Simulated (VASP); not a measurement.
# GaP (I-4m2) in VASP: notebook, part 2 of 2

VASP 6.6.1.

**3. Dielectric tensor, r2SCAN (uniaxial z strain +2.0%)**

Contents of INCAR:

```
ALGO = Normal
EDIFF = 1E-8
ENCUT = 520
ISIF = 2
ISMEAR = 0
LASPH = True
LCALCEPS = True
LCHARG = False
LMIXTAU = True
LREAL = False
LWAVE = False
METAGGA = R2SCAN
NELM = 60
PREC = Accurate
SIGMA = 0.01
```

Contents of KPOINTS:

```
k-points
0
Gamma
  6 6 6
```

Contents of POSCAR:

```
GaP
1.0
    0.0000000000      2.7253992874      2.7799072732
    2.7253992874      0.0000000000      2.7799072732
    2.7253992874      2.7253992874      0.0000000000
Ga P
1 1
Direct
    0.0000000000      0.0000000000      0.0000000000
    0.2500000000      0.2500000000      0.2500000000
```

Potentials or basis: VASP PAW PBE potentials, release 64 (Ga_d, P).

Run with:

```sh
$ cat potpaw_PBE.64/Ga_d/POTCAR potpaw_PBE.64/P/POTCAR > POTCAR
$ mpirun -np 1 vasp_std > vasp.out
```

OUTCAR:

```text
EDIFF = 1E-8
   ENCUT = 520
   ISIF = 2
   ISMEAR = 0
   LASPH = True
   LREAL = False
   METAGGA = R2SCAN
   NELM = 60
   PREC = Accurate

 ion  position               nearest neighbor table
   1  0.000  0.000  0.000-   2 2.38   2 2.38   2 2.38   2 2.38
   2  0.250  0.250  0.250-   1 2.38   1 2.38   1 2.38   1 2.38

  LATTYP: Found a body centered tetragonal cell.
 ALAT       =     3.8542966351
 C/A-ratio  =     1.4424978336

  Lattice vectors:

 A1 = (  -2.7253992874,   0.0000000000,   2.7799072732)
 A2 = (   2.7253992874,   0.0000000000,   2.7799072732)
 A3 = (   0.0000000000,   2.7253992874,  -2.7799072732)

Analysis of symmetry for initial positions (statically):
=====================================================================
 Subroutine PRICEL returns:
 Original cell was already a primitive cell.

 Routine SETGRP: Setting up the symmetry group for a
 body centered tetragonal supercell.

 Subroutine GETGRP returns: Found  8 space group operations
 (whereof  8 operations were pure point group operations)
 out of a pool of 16 trial point group operations.

The static configuration has the point symmetry D_2d.

Analysis of symmetry for dynamics (positions and initial velocities):
=====================================================================
 Subroutine PRICEL returns:
 Original cell was already a primitive cell.

 Routine SETGRP: Setting up the symmetry group for a
 body centered tetragonal supercell.

 Subroutine GETGRP returns: Found  8 space group operations
 (whereof  8 operations were pure point group operations)
 out of a pool of 16 trial point group operations.

The dynamic configuration has the point symmetry D_2d.

 Subroutine INISYM returns: Found  8 space group operations
 (whereof  8 operations are pure point group operations),
 and found     1 'primitive' translations

----------------------------------------------------------------------------------------

                                     Primitive cell

  volume of cell :      41.2972

  direct lattice vectors                    reciprocal lattice vectors
     0.000000000  2.725399287  2.779907273    -0.183459357  0.183459357  0.179862114
     2.725399287  0.000000000  2.779907273     0.183459357 -0.183459357  0.179862114
     2.725399287  2.725399287  0.000000000     0.183459357  0.183459357 -0.179862114

  length of vectors
     3.893030404  3.893030404  3.854296635     0.315697721  0.315697721  0.315697721

  position of ions in fractional coordinates (direct lattice)
     0.000000000  0.000000000  0.000000000
     0.250000000  0.250000000  0.250000000

  ion indices of the primitive-cell ions
   primitive index   ion index
                 1           1
                 2           2

----------------------------------------------------------------------------------------

 KPOINTS: k-points

Automatic generation of k-mesh.
 Grid dimensions read from file:
 generate k-points for:    6    6    6

 Generating k-lattice:

[... 82 lines left out ...]
  volume/ion in A,a.u.               =      20.65       139.34
  Fermi-wavevector in a.u.,A,eV,Ry     =   1.241249  2.345620 20.962473  1.540698
  Thomas-Fermi vector in A             =   2.375655
   LORBIT       =      0    0 simple, 1 ext, 2 COOP (PROOUT), +10 PAW based schemes
   METAGGA = R2SCAN    functional components
   LHFCALC =     F    Hartree Fock is set to
   AEXX    =    0.0000 exact exchange contribution
   IVDW    =     0    specifies the selected vdW correction
   LEPSILON=     F    determine dielectric tensor
   LRPA    =     F    only Hartree local field effects (RPA)
   LRPA       =     F
 non-spin polarized calculation
 Gauss-broadening in eV      SIGMA  =   0.01
  energy-cutoff  :      520.00
  volume of cell :       41.30
 maximum number of plane-waves:      1123
 NGX is ok and might be reduce to    30
   NGX = 15   NGY = 15   NGZ = 15

 number of electron      17.9999996 magnetization

 Free energy of the ion-electron system (eV)
  ---------------------------------------------------
  ext. energy  EPLUGINS =         0.00000000
  ---------------------------------------------------
  free energy    TOTEN  =       -21.44410053 eV

  energy without entropy =      -21.44410053  energy(sigma->0) =      -21.44410053

 E-fermi :   4.3536     XC(G=0): -10.4499

 val. band max:        4.3044867360   @ k =   0.0000   0.0000   0.0000
 cond. band min:   10000.0000000000   @ k =   0.0000   0.0000   0.0000
 fundamental gap:   9995.6955132640
 Fermi energy:         4.3536480460

 k-point     1 :       0.0000    0.0000    0.0000
  band No.  band energies     occupation
      1     -10.7041      2.00000
      2     -10.6988      2.00000
      3     -10.6974      2.00000
      4     -10.5947      2.00000
      5     -10.5915      2.00000
      6      -8.6034      2.00000
      7       4.1843      2.00000
      8       4.3042      2.00000
      9       4.3045      2.00000
     10   10000.0000      0.00000
     11   10000.0000      0.00000
     12   10000.0000      0.00000
     13   10000.0000      0.00000
[... 354 lines left out ...]
  band No.  band energies     occupation
      1     -10.8088      2.00000
      2     -10.6486      2.00000
      3     -10.6436      2.00000
      4     -10.6192      2.00000
      5     -10.5748      2.00000
      6      -5.9163      2.00000
      7      -2.0603      2.00000
      8       0.9130      2.00000
      9       1.8031      2.00000
     10   10000.0000      0.00000
     11   10000.0000      0.00000
     12   10000.0000      0.00000
     13   10000.0000      0.00000

 [... further k-points ...]

------------------------ aborting loop because EDIFF is reached ----------------------------------------

            Ionic dipole moment: p[ion]=(     6.81350     6.81350     6.94977 ) |e| Angst

 Total electronic dipole moment: p[elc]=(     0.01300     0.01300     0.03207 ) |e| Angst

 MACROSCOPIC STATIC DIELECTRIC TENSOR (including local field effects)
 ------------------------------------------------------
           9.062019     0.000000     0.000000
           0.000000     9.062019     0.000000
           0.000000     0.000000     9.254757
 ------------------------------------------------------

 PIEZOELECTRIC TENSOR (including local field effects) (e Angst)
          XX          YY          ZZ          XY          YZ          ZX
  --------------------------------------------------------------------------------
  x     0.00000     0.00000     0.00000     0.00000    -2.07392     0.00000
  y     0.00000     0.00000     0.00000     0.00000     0.00000    -2.07393
  z     0.00000     0.00000     0.00000    -2.01053     0.00000     0.00000

 PIEZOELECTRIC TENSOR (including local field effects) (C/m^2)
          XX          YY          ZZ          XY          YZ          ZX
  --------------------------------------------------------------------------------
  x     0.00000     0.00000     0.00000     0.00000    -0.80460     0.00000
  y     0.00000     0.00000     0.00000     0.00000     0.00000    -0.80461
  z     0.00000     0.00000     0.00000    -0.78001     0.00000     0.00000

 BORN EFFECTIVE CHARGES (including local field effects) (in |e|, cummulative output)
 ---------------------------------------------------------------------------------
 ion    1
    1     2.16103     0.00000     0.00000
    2     0.00000     2.16103     0.00000
    3     0.00000     0.00000     2.24979
 ion    2
    1    -2.16103     0.00000     0.00000
    2     0.00000    -2.16103     0.00000
    3     0.00000     0.00000    -2.24979

  FORCE on cell =-STRESS in cart. coord.  units (eV):
  Direction    XX          YY          ZZ          XY          YZ          ZX
  --------------------------------------------------------------------------------------
  -------------------------------------------------------------------------------------
  Total       -0.2922117     -0.2922117     -0.7237328      0.0000000      0.0000000      0.0000000
  in kB      -11.3367248    -11.3367248    -28.0781356      0.0000000      0.0000000      0.0000000
  external PRESSURE =     -16.9171951 kB  Pullay stress =       0.0000000 kB

 VOLUME and BASIS-vectors are now :
 -----------------------------------------------------------------------------
  energy-cutoff  :      520.00
  volume of cell :       41.30
      direct lattice vectors                 reciprocal lattice vectors
     0.000000000  2.725399287  2.779907273    -0.183459357  0.183459357  0.179862114
     2.725399287  0.000000000  2.779907273     0.183459357 -0.183459357  0.179862114
     2.725399287  2.725399287  0.000000000     0.183459357  0.183459357 -0.179862114

 POSITION                                       TOTAL-FORCE (eV/Angst)
 -----------------------------------------------------------------------------------
      0.00000      0.00000      0.00000         0.000000      0.000000     -0.000000
      1.36270      1.36270      1.38995        -0.000000     -0.000000      0.000000
 -----------------------------------------------------------------------------------
    total drift:                                0.000012      0.000012     -0.000003

  FREE ENERGIE OF THE ION-ELECTRON SYSTEM (eV)
  ---------------------------------------------------
  free  energy   TOTEN  =       -21.4441005277 eV

  energy  without entropy=      -21.4441005277  energy(sigma->0) =      -21.44410053
```

OSZICAR:

```text
N       E                     dE             d eps       ncg     rms          rms(c)
DAV:   1     0.658474349634E+02    0.65847E+02   -0.97156E+03   796   0.204E+03
DAV:   2    -0.174023547040E+02   -0.83250E+02   -0.79927E+02   860   0.331E+02
[... 13 lines left out ...]
DMP:  11    -0.214441003702E+02   -0.12731E-06   -0.93248E-07   884   0.129E-06   0.200E-06
DMP:  12    -0.214441004405E+02   -0.70206E-07   -0.54361E-07   884   0.743E-07   0.119E-06
DMP:  13    -0.214441004824E+02   -0.41972E-07   -0.30775E-07   884   0.395E-07   0.721E-07
DMP:  14    -0.214441005066E+02   -0.24173E-07   -0.17234E-07   884   0.215E-07   0.415E-07
DMP:  15    -0.214441005199E+02   -0.13294E-07   -0.98571E-08   884   0.120E-07   0.243E-07
DMP:  16    -0.214441005277E+02   -0.78112E-08   -0.55298E-08   884   0.642E-08   0.143E-07
   1 F= -.21444101E+02 E0= -.21444101E+02  d E =-.144262E-14
```

stdout:

```text
POSCAR found type information on POSCAR GaP
 POSCAR found :  2 types and       2 ions
 scaLAPACK will be used
 -----------------------------------------------------------------------------
|                                                                             |
[... 116 lines left out ...]
dp_tot=(  0.307E-04  0.307E-04  0.189E-01 )  diag[e(oo)]=(    ---      ---    9.26539 )
 p_tot=(  0.683E+01  0.683E+01  0.698E+01 )
dp_tot=(  0.306E-04  0.306E-04  0.189E-01 )  diag[e(oo)]=(    ---      ---    9.26032 )
 p_tot=(  0.683E+01  0.683E+01  0.698E+01 )
dp_tot=(  0.306E-04  0.306E-04  0.188E-01 )  diag[e(oo)]=(    ---      ---    9.25695 )
 final diagonalization full
 p_tot=(  0.683E+01  0.683E+01  0.698E+01 )
dp_tot=(  0.306E-04  0.306E-04  0.188E-01 )  diag[e(oo)]=(    ---      ---    9.25476 )
```

Run time: 24 min. Hardware: 1 thread of Intel Xeon 6975P-C (Granite Rapids), shared host; peak memory 0.37 GiB.

Results:

```yaml
Band_gap_on_the_k_mesh: 1.86 eV (least direct gap 2.12 eV)
Electronic_dielectric_tensor_diagonal: 9.06, 9.06, 9.25
Born_charges_mean_of_the_diagonal: Ga +2.19; P -2.19 e
```

Levels at points of the mesh, in eV from the valence-band top:
| k point | band 6 | band 7 | band 8 | band 9 | band 10 | band 11 | band 12 | band 13 |
| --- | --- | --- | --- | --- | --- | --- | --- | --- |
| (0.00, 0.00, 0.00) | -12.91 | -0.12 | 0.00 | 0.00 | 2.12 | 4.14 | 4.14 | 4.19 |
| (0.50, 0.00, 0.00) | -10.81 | -6.77 | -1.26 | -1.09 | 1.92 | 4.96 | 5.10 | 8.75 |
| (0.50, 0.50, 0.00) | -9.97 | -6.99 | -2.67 | -2.67 | 2.01 | 2.21 | 11.16 | 11.16 |
| (0.50, 0.00, 0.50) | -9.88 | -6.86 | -2.82 | -2.81 | 1.86 | 2.01 | 11.11 | 11.13 |

Electronic dielectric tensor:
```
9.06 0.00 0.00
0.00 9.06 0.00
0.00 0.00 9.25
```

Born effective charge tensors (e):
atom 1, Ga
```
2.16 0.00 0.00
0.00 2.16 0.00
0.00 0.00 2.25
```
atom 2, P
```
-2.16  0.00  0.00
 0.00 -2.16  0.00
 0.00  0.00 -2.25
```

Dipole moments of the cell (e·Å, modulo the quantum; the electronic one includes what the last applied field induces): ionic 6.814, 6.814, 6.950; electronic 0.013, 0.013, 0.032

Caveat: the cell differs from its parent crystal (uniaxial z strain +2.0%); the PAW data sets were made with another functional, which shifts forces and pressure a little. A k mesh can miss the band edges.

Where the log of VASP gives a gap of about 10000 eV, its empty bands hold a placeholder energy. The results here don't use that gap.
